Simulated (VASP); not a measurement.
## Ca: relaxation of cell and atoms with r2SCAN

Ca:

```
Ca
1.0
     5.59000    0.00000    0.00000
     0.00000    5.59000    0.00000
     0.00000    0.00000    5.59000
Ca
4
Cartesian
  0.0000 0.0000 0.0000
  0.0000 2.7950 2.7950
  2.7950 0.0000 2.7950
  2.7950 2.7950 0.0000
```

```
Program                : VASP 6.6.1
Task                   : relaxation of cell and atoms
Functional             : r2SCAN
Potentials or basis    : VASP PAW PBE potentials, release 64 (Ca_sv)
Cutoff                 : 600 eV
k mesh                 : 4 × 4 × 4
Occupations            : gaussian, width 0.1 eV
Spin                   : no spin polarisation
Dipole correction      : no
Further INCAR settings : ALGO = Normal; EDIFF = 1e-06; IBRION = 2; EDIFFG = -0.02; NSW = 80; ISIF = 3
```

The pressure after relaxing is 0.0 GPa.

Final structure:
```yaml
crystal:
  lattice:
    - [5.59000, 0.00000, 0.00000]
    - [0.00000, 5.59000, 0.00000]
    - [0.00000, 0.00000, 5.59000]
  atoms:
    - { symbol: Ca, position: [0.00000, 0.00000, 0.00000] }
    - { symbol: Ca, position: [0.00000, 0.50000, 0.50000] }
    - { symbol: Ca, position: [0.50000, 0.00000, 0.50000] }
    - { symbol: Ca, position: [0.50000, 0.50000, 0.00000] }
```

Levels at points of the mesh, in eV from the Fermi level:
```csv
k point,band 16,band 17,band 18,band 19,band 20,band 21,band 22,band 23,band 24
"(0.00, 0.00, 0.00)",-23.80,-4.14,-0.28,-0.28,-0.28,0.87,0.87,0.87,0.98
"(0.50, 0.00, 0.00)",-23.82,-2.75,-2.75,0.36,0.36,0.86,0.86,0.86,0.86
"(0.50, 0.50, 0.00)",-23.81,-1.53,-1.53,-1.53,-1.53,1.20,1.20,1.20,1.20
"(0.50, 0.50, 0.50)",-23.81,-0.84,-0.84,-0.84,-0.84,-0.22,-0.22,-0.22,-0.22
```

Run time: 3.8 min on 1 thread of Intel(R) Xeon(R) Platinum 8259CL CPU @ 2.50GHz (Skylake/Cascade Lake), with other jobs on the host, peak memory 0.36 GiB.

Caveat: the relaxation stopped at its first step, so nothing moved; the highest band isn't always empty, so the run may have too few bands; the PAW data sets were made with another functional, which shifts forces and pressure a little.

Checking the settings:

There is a warning in the output of the VASP run above:

```
Your highest band is occupied at some k-points! Unless you are
performing a calculation for an insulator or semiconductor, without
unoccupied bands, you have included TOO FEW BANDS!! Please increase
the parameter NBANDS in file INCAR to ensure that the highest band
is unoccupied at all k-points. It is always recommended to include
a few unoccupied bands to accelerate the convergence of
molecular-dynamics runs (even for insulators or semiconductors),
since the presence of unoccupied bands improves wavefunction
prediction and helps to suppress 'band-crossings'.
```

With 24 bands the highest one wasn't always empty. A run without an empty band can't tell whether further states should be occupied, and if they should, its results are off.

The run was repeated with this line in the INCAR, and nothing else changed:

```
NBANDS = 34
```

The warning no longer appears.

|  | first run | second run |
| --- | --- | --- |
| relaxed length of the first cell vector (Å) | 5.590 | 5.590 |

Neither relaxation moved away from the input cell, so their agreement says little.

Both runs used VASP 6.6.1, the later one in a build with local bug fixes. The second took 186 s on one core of an Intel Xeon 6975P-C, on a shared host.

Command line:

```sh
cat potpaw_PBE.64/Ca_sv/POTCAR > POTCAR
cp INCAR.step1 INCAR
mpirun -np 1 vasp_std > vasp.out
cp INCAR.step2 INCAR
mpirun -np 1 vasp_std > vasp.out
```
